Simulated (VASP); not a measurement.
# KEu3 (Pm-3m) in VASP: notebook

KEu3 is run at these levels: PBE; tasks: single point.

Program: VASP 6.6.1. These are calculated values, not measurements. Logs are shortened: lines on timing, memory, paths and dates and some standing lists are left out, and cuts for length are marked.

### 1 The cell of the first run

It takes space group Pm-3m (No. 221, cubic). The conventional cell has a = 5.765 Å, b = 5.765 Å, c = 5.765 Å, α = 90.00°, β = 90.00°, γ = 90.00°. Within 5.3 Å of Eu (site symmetry 4/mmm) lie 8 Eu at 4.08 Å and 4 K at 4.08 Å. K (site symmetry m-3m) has 12 Eu at 4.08 Å within 5.3 Å.

### 2 Single point, PBE, collinear spin, ferromagnetic start

The input, INCAR:

```
SYSTEM = KEu3
PREC = Accurate
ENCUT = 520
EDIFF = 1E-6
ISMEAR = -1
SIGMA = 0.05
LREAL = .FALSE.
LASPH = .TRUE.
NELM = 150
ALGO = Normal
ISIF = 2
LWAVE = .FALSE.
LCHARG = .FALSE.
ISPIN = 2
MAGMOM = 7 7 7 0
LORBIT = 11
LMAXMIX = 6
GGA = PE
NBANDS = 42
```

The input, KPOINTS:

```
regular mesh
0
G
  5 5 5
  0 0 0
```

The input, POSCAR:

```
KEu3
1.0
    5.7649034332      0.0000000000      0.0000000000
    0.0000000000      5.7649034332      0.0000000000
    0.0000000000      0.0000000000      5.7649034332
Eu K
3 1
Direct
    0.5000000000      0.5000000000      0.0000000000
    0.5000000000      0.0000000000      0.5000000000
    0.0000000000      0.5000000000      0.5000000000
    0.0000000000      0.0000000000      0.0000000000
```

Potentials or basis: VASP PAW PBE potentials, release 64 (Eu, K_sv).

Run with:

```
$ cat potpaw_PBE.64/Eu/POTCAR potpaw_PBE.64/K_sv/POTCAR > POTCAR
$ mpirun -np 1 vasp_std > vasp.out
```

OUTCAR:

```text
SYSTEM = KEu3
   PREC = Accurate
   ENCUT = 520
   EDIFF = 1E-6
   ISMEAR = -1
   LREAL = .FALSE.
   LASPH = .TRUE.
   NELM = 150
   ISIF = 2
   ISPIN = 2
   LORBIT = 11
   GGA = PE

 ion  position               nearest neighbor table
   1  0.500  0.500  0.000-
   2  0.500  0.000  0.500-
   3  0.000  0.500  0.500-
   4  0.000  0.000  0.000-

  LATTYP: Found a simple cubic cell.
 ALAT       =     5.7649034332

  Lattice vectors:

 A1 = (   5.7649034332,   0.0000000000,   0.0000000000)
 A2 = (   0.0000000000,   5.7649034332,   0.0000000000)
 A3 = (   0.0000000000,   0.0000000000,   5.7649034332)

Analysis of symmetry for initial positions (statically):
=====================================================================
 Subroutine PRICEL returns:
 Original cell was already a primitive cell.

 Routine SETGRP: Setting up the symmetry group for a
 simple cubic supercell.

 Subroutine GETGRP returns: Found 48 space group operations
 (whereof 48 operations were pure point group operations)
 out of a pool of 48 trial point group operations.

The static configuration has the point symmetry O_h .

Analysis of symmetry for dynamics (positions and initial velocities):
=====================================================================
 Subroutine PRICEL returns:
 Original cell was already a primitive cell.

 Routine SETGRP: Setting up the symmetry group for a
 simple cubic supercell.

 Subroutine GETGRP returns: Found 48 space group operations
 (whereof 48 operations were pure point group operations)
 out of a pool of 48 trial point group operations.

The dynamic configuration has the point symmetry O_h .

Analysis of structural, dynamic, and magnetic symmetry:
=====================================================================
 Subroutine PRICEL returns:
 Original cell was already a primitive cell.

 Routine SETGRP: Setting up the symmetry group for a
 simple cubic supercell.

 Subroutine GETGRP returns: Found 48 space group operations
 (whereof 48 operations were pure point group operations)
 out of a pool of 48 trial point group operations.

The overall configuration has the point symmetry O_h .

 Subroutine INISYM returns: Found 48 space group operations
 (whereof 48 operations are pure point group operations),
 and found     1 'primitive' translations

----------------------------------------------------------------------------------------

                                     Primitive cell

  volume of cell :     191.5914

  direct lattice vectors                    reciprocal lattice vectors
     5.764903433  0.000000000  0.000000000     0.173463443  0.000000000  0.000000000
     0.000000000  5.764903433  0.000000000     0.000000000  0.173463443  0.000000000
     0.000000000  0.000000000  5.764903433     0.000000000  0.000000000  0.173463443

  length of vectors
     5.764903433  5.764903433  5.764903433     0.173463443  0.173463443  0.173463443

  position of ions in fractional coordinates (direct lattice)
     0.500000000  0.500000000  0.000000000
     0.500000000  0.000000000  0.500000000
     0.000000000  0.500000000  0.500000000
     0.000000000  0.000000000  0.000000000

  ion indices of the primitive-cell ions
   primitive index   ion index
                 1           1
                 2           2
                 3           3
                 4           4

----------------------------------------------------------------------------------------

 KPOINTS: regular mesh

Automatic generation of k-mesh.
 Grid dimensions read from file:
 generate k-points for:    5    5    5

 Generating k-lattice:

  Cartesian coordinates                     Fractional coordinates (reciprocal lattice)
     0.034692689  0.000000000  0.000000000     0.200000000  0.000000000  0.000000000
     0.000000000  0.034692689  0.000000000     0.000000000  0.200000000  0.000000000
     0.000000000  0.000000000  0.034692689     0.000000000  0.000000000  0.200000000

  Length of vectors
     0.034692689  0.034692689  0.034692689

  Shift w.r.t. Gamma in fractional coordinates (k-lattice)
     0.000000000  0.000000000  0.000000000

 Subroutine IBZKPT returns following result:
 ===========================================

 Found     10 irreducible k-points:

 Following reciprocal coordinates:
            Coordinates               Weight
  0.000000  0.000000  0.000000      1.000000
  0.200000  0.000000  0.000000      6.000000
  0.400000  0.000000  0.000000      6.000000
  0.200000  0.200000  0.000000     12.000000
  0.400000  0.200000  0.000000     24.000000
  0.400000  0.400000  0.000000     12.000000
  0.200000  0.200000  0.200000      8.000000
  0.400000  0.200000  0.200000     24.000000
  0.400000  0.400000  0.200000     24.000000
  0.400000  0.400000  0.400000      8.000000
   k-points           NKPTS =     10   k-points in BZ     NKDIM =     10   number of bands    NBANDS=     42
   number of dos      NEDOS =    301   number of ions     NIONS =      4
   total plane-waves  NPLWV = 110592
   dimension x,y,z NGX =    48 NGY =   48 NGZ =   48
   dimension x,y,z NGXF=    96 NGYF=   96 NGZF=   96
   ions per type =               3   1
   NGX,Y,Z   is equivalent  to a cutoff of  13.84, 13.84, 13.84 a.u.
   NGXF,Y,Z  is equivalent  to a cutoff of  27.68, 27.68, 27.68 a.u.
 SYSTEM =  KEu3
   PREC   = accura    normal or accurate (medium, high low for compatibility)
   ISTART =      0    job   : 0-new  1-cont  2-samecut
   ICHARG =      2    charge: 1-file 2-atom 10-const
   ISPIN  =      2    spin polarized calculation?
   LNONCOLLINEAR =      F non collinear calculations
   LSORBIT =      F    spin-orbit coupling
   LASPH  =      T    aspherical Exc in radial PAW
   ENCUT  =  520.0 eV  38.22 Ry    6.18 a.u.  10.72 10.72 10.72*2*pi/ulx,y,z
   NELM   =    150;   NELMIN=  2; NELMDL= -5     # of ELM steps
   EDIFF  = 0.1E-05   stopping-criterion for ELM
   LREAL  =      F    real-space projection
[... 7 lines left out ...]
   TEBEG  =    0.0;   TEEND  =   0.0 temperature during run
   PSTRESS=    0.0 pullay stress
   NELECT =      60.0000    total number of electrons
   NUPDOWN=      -1.0000    fix difference up-down
   EMIN   =  10.00;   EMAX   =-10.00  energy-range for DOS
   EFERMI =   0.00;   METHOD = LEGACY
   ISMEAR =    -1;   SIGMA  =   0.05  broadening in eV -4-tet -1-fermi 0-gaus
   EFERMI_NEDOS =   21; number of points for ismear=-14 and -15
   IALGO  =     38    algorithm
   IMIX   =      4    mixing-type and parameters
     AMIX     =   0.40;   BMIX     =  1.00
     AMIX_MAG =   1.60;   BMIX_MAG =  1.00
  volume/ion in A,a.u.               =      47.90       323.23
  Fermi-wavevector in a.u.,A,eV,Ry     =   1.111731  2.100868 16.816076  1.235947
  Thomas-Fermi vector in A             =   2.248298
   LORBIT       =     11    0 simple, 1 ext, 2 COOP (PROOUT), +10 PAW based schemes
   GGA     = PE    functional components
   LHFCALC =     F    Hartree Fock is set to
   AEXX    =    0.0000 exact exchange contribution
   IVDW    =     0    specifies the selected vdW correction
   LEPSILON=     F    determine dielectric tensor
   LRPA    =     F    only Hartree local field effects (RPA)
 spin polarized calculation
  energy-cutoff  :      520.00
  volume of cell :      191.59
 maximum number of plane-waves:      5177
 NGX is ok and might be reduce to    48

 number of electron      60.0000015 magnetization      22.4785711

 Free energy of the ion-electron system (eV)
  ---------------------------------------------------
  ext. energy  EPLUGINS =         0.00000000
  ---------------------------------------------------
  free energy    TOTEN  =       -34.51035600 eV

  energy without entropy =      -34.46758837  energy(sigma->0) =      -34.48897219

 E-fermi :   1.4438     XC(G=0):  -7.9475

 val. band max:        1.4301104576   @ k =   0.2000   0.0000   0.0000
 cond. band min:       1.4514106349   @ k =   0.2000   0.2000   0.0000
 fundamental gap:      0.0213001773
 Fermi energy:         1.4438235472

 spin component 1

 k-point     1 :       0.0000    0.0000    0.0000
  band No.  band energies     occupation
      1     -40.3802      1.00000
      2     -40.3625      1.00000
      3     -40.3625      1.00000
      4     -29.6279      1.00000
      5     -19.2734      1.00000
      6     -19.2734      1.00000
[... 34 lines left out ...]
     41       1.0616      0.99952
     42       1.3073      0.93883
[... 363 lines left out ...]
      1     -40.3695      1.00000
      2     -40.3678      1.00000
      3     -40.3678      1.00000
      4     -29.6277      1.00000
      5     -19.3022      1.00000
      6     -19.2611      1.00000
[... 34 lines left out ...]
     41       1.0717      0.99941
     42       1.5656      0.08052
 Fermi energy:         1.4438235472

 spin component 2

 k-point     1 :       0.0000    0.0000    0.0000
  band No.  band energies     occupation
      1     -37.2088      1.00000
      2     -37.1854      1.00000
      3     -37.1854      1.00000
      4     -29.6033      1.00000
      5     -16.9769      1.00000
      6     -16.9769      1.00000
[... 34 lines left out ...]
     41       5.8698      0.00000
     42       5.8790      0.00000
[... 364 lines left out ...]
      2     -37.1924      1.00000
      3     -37.1924      1.00000
      4     -29.6032      1.00000
      5     -17.0178      1.00000
      6     -16.9604      1.00000
[... 34 lines left out ...]
     41       5.7206      0.00000
     42       5.8443      0.00000

------------------------ aborting loop because EDIFF is reached ----------------------------------------

  FORCE on cell =-STRESS in cart. coord.  units (eV):
  Direction    XX          YY          ZZ          XY          YZ          ZX
  --------------------------------------------------------------------------------------
  -------------------------------------------------------------------------------------
  Total        0.1764926      0.1764926      0.1764926      0.0000000     -0.0000000      0.0000000
  in kB        1.4759137      1.4759137      1.4759137      0.0000000     -0.0000000      0.0000000
  external PRESSURE =       1.4759137 kB  Pullay stress =       0.0000000 kB

 VOLUME and BASIS-vectors are now :
 -----------------------------------------------------------------------------
  energy-cutoff  :      520.00
  volume of cell :      191.59
      direct lattice vectors                 reciprocal lattice vectors
     5.764903433  0.000000000  0.000000000     0.173463443  0.000000000  0.000000000
     0.000000000  5.764903433  0.000000000     0.000000000  0.173463443  0.000000000
     0.000000000  0.000000000  5.764903433     0.000000000  0.000000000  0.173463443

 POSITION                                       TOTAL-FORCE (eV/Angst)
 -----------------------------------------------------------------------------------
      2.88245      2.88245      0.00000         0.000000      0.000000      0.000000
      2.88245      0.00000      2.88245         0.000000      0.000000      0.000000
      0.00000      2.88245      2.88245         0.000000      0.000000      0.000000
      0.00000      0.00000      0.00000         0.000000      0.000000      0.000000
 -----------------------------------------------------------------------------------
    total drift:                                0.000000     -0.000000     -0.000000

  FREE ENERGIE OF THE ION-ELECTRON SYSTEM (eV)
  ---------------------------------------------------
  free  energy   TOTEN  =       -34.5103560050 eV

  energy  without entropy=      -34.4675883671  energy(sigma->0) =      -34.48897219

 total charge

# of ion       s       p       d       f       tot
--------------------------------------------------
    1        2.085   5.719   0.230   6.705  14.739
    2        2.085   5.719   0.230   6.705  14.739
    3        2.085   5.719   0.230   6.705  14.739
    4        1.994   5.553   0.029   0.000   7.576
--------------------------------------------------
tot          8.248  22.709   0.719  20.116  51.791

 magnetization (x)

# of ion       s       p       d       f       tot
--------------------------------------------------
    1        0.001  -0.099   0.132   6.704   6.739
    2        0.001  -0.099   0.132   6.704   6.739
    3        0.001  -0.099   0.132   6.704   6.739
    4        0.003   0.011   0.008   0.000   0.021
--------------------------------------------------
tot          0.006  -0.285   0.405  20.113  20.239
```

It took 15 min on 1 thread of Intel Xeon 6975P-C (Granite Rapids), shared host; peak memory 0.48 GiB.

What came out:

- Free energy: -34.5104 eV
- Pressure: 0.1 GPa
- Net moment: 22.48 μB per cell
- Site moments: Eu +6.74; K +0.02 μB
- Valence electrons inside the program's atomic spheres: Eu 14.74; K 7.58

Caveat: the highest band isn't always empty, so the run may have too few bands; spin-orbit coupling is left out, which moves the levels of the heavy elements; semilocal functionals describe open f shells poorly, which spoils levels, moments and volumes. The state reached can hang on the start; a lower one may exist.

### 3 Single point, PBE, collinear spin, ferromagnetic start

This run uses another cell than the first one, of 48.92 Å³/atom.

The input, INCAR:

```
  PREC = Accurate
  ENCUT = 520
  EDIFF = 1E-6
  ISMEAR = -1
  SIGMA = 0.05
  LREAL = False
  LASPH = True
  NELM = 150
  ALGO = Normal
  ISIF = 2
  LWAVE = False
  LCHARG = True
  ISPIN = 2
  MAGMOM = 7 7 7 0
  LORBIT = 11
  LMAXMIX = 6
  GGA = PE
  LELF = True
  LVHAR = True
  NBANDS = 42
```

The input, KPOINTS:

```
regular mesh
0
Gamma
  5 5 5
```

The input, POSCAR:

```
KEu3
1.0
    5.8055026824      0.0000000000      0.0000000000
    0.0000000000      5.8055026824      0.0000000000
    0.0000000000      0.0000000000      5.8055026824
Eu K
3 1
Direct
    0.5000000000      0.5000000000      0.0000000000
    0.5000000000      0.0000000000      0.5000000000
    0.0000000000      0.5000000000      0.5000000000
    0.0000000000      0.0000000000      0.0000000000
```

Potentials or basis: VASP PAW PBE potentials, release 64 (Eu, K_sv).

Run with:

```
$ cat potpaw_PBE.64/Eu/POTCAR potpaw_PBE.64/K_sv/POTCAR > POTCAR
$ mpirun -np 1 vasp_std > vasp.out
```

Run time: 15 min. Hardware: 1 thread of Intel Xeon 6975P-C (Granite Rapids), shared host; peak memory 0.47 GiB.

It converged, with:

```
Free energy                                           : -34.5133 eV
Pressure                                              : -0.1 GPa
Net moment                                            : 22.46 μB per cell
Site moments                                          : Eu +6.74; K +0.02 μB
Valence electrons inside the program's atomic spheres : Eu 14.74; K 7.57
```

Levels at points of the mesh, in eV from the Fermi level:
Spin up:
| k point | band 39 | band 40 | band 41 | band 42 |
| --- | --- | --- | --- | --- |
| (0.00, 0.00, 0.00) | -0.39 | -0.38 | -0.38 | -0.11 |
Spin down:
```csv
k point,band 17,band 18,band 19,band 20,band 21,band 22
"(0.00, 0.00, 0.00)",-3.22,-0.38,-0.15,-0.15,0.72,0.72
```

Caveat: the highest band isn't always empty, so the run may have too few bands; spin-orbit coupling is left out, which moves the levels of the heavy elements; semilocal functionals describe open f shells poorly, which spoils levels, moments and volumes. The state reached can hang on the start; a lower one may exist.

Checking the settings:

The output of the VASP runs behind these results holds a warning:

```
Your highest band is occupied at some k-points! Unless you are
performing a calculation for an insulator or semiconductor, without
unoccupied bands, you have included TOO FEW BANDS!! Please increase
the parameter NBANDS in file INCAR to ensure that the highest band
is unoccupied at all k-points. It is always recommended to include
a few unoccupied bands to accelerate the convergence of
molecular-dynamics runs (even for insulators or semiconductors),
since the presence of unoccupied bands improves wavefunction
prediction and helps to suppress 'band-crossings'.
```

With so few bands the highest one wasn't always empty. A run without an empty band can't tell whether further states should be occupied, and if they should, its results are off.

Each run in the table below was done again with the change shown and all else as before. The warning no longer appears.

| run | change | quantity | first run | second run |
| --- | --- | --- | --- | --- |
| KEu3, PBE, 5×5×5 mesh, input cell of 47.90 Å³ per atom | NBANDS 42 → 59 | size of the cell's net moment (μB) | 22.48 | 22.60 |
| KEu3, PBE, 5×5×5 mesh, input cell of 48.92 Å³ per atom | NBANDS 42 → 59 | size of the cell's net moment (μB) | 22.46 | 22.56 |

As far as this setting goes, the second runs' values are the better ones. The other settings and the input cells are as before, and weren't tested. What the text above works out from the first values needs another look.

All runs used VASP 6.6.1, the later ones in a build with local bug fixes that don't change this comparison. The second runs took 6.0 min to 9.2 min each on one core of an Intel Xeon, on a shared host.
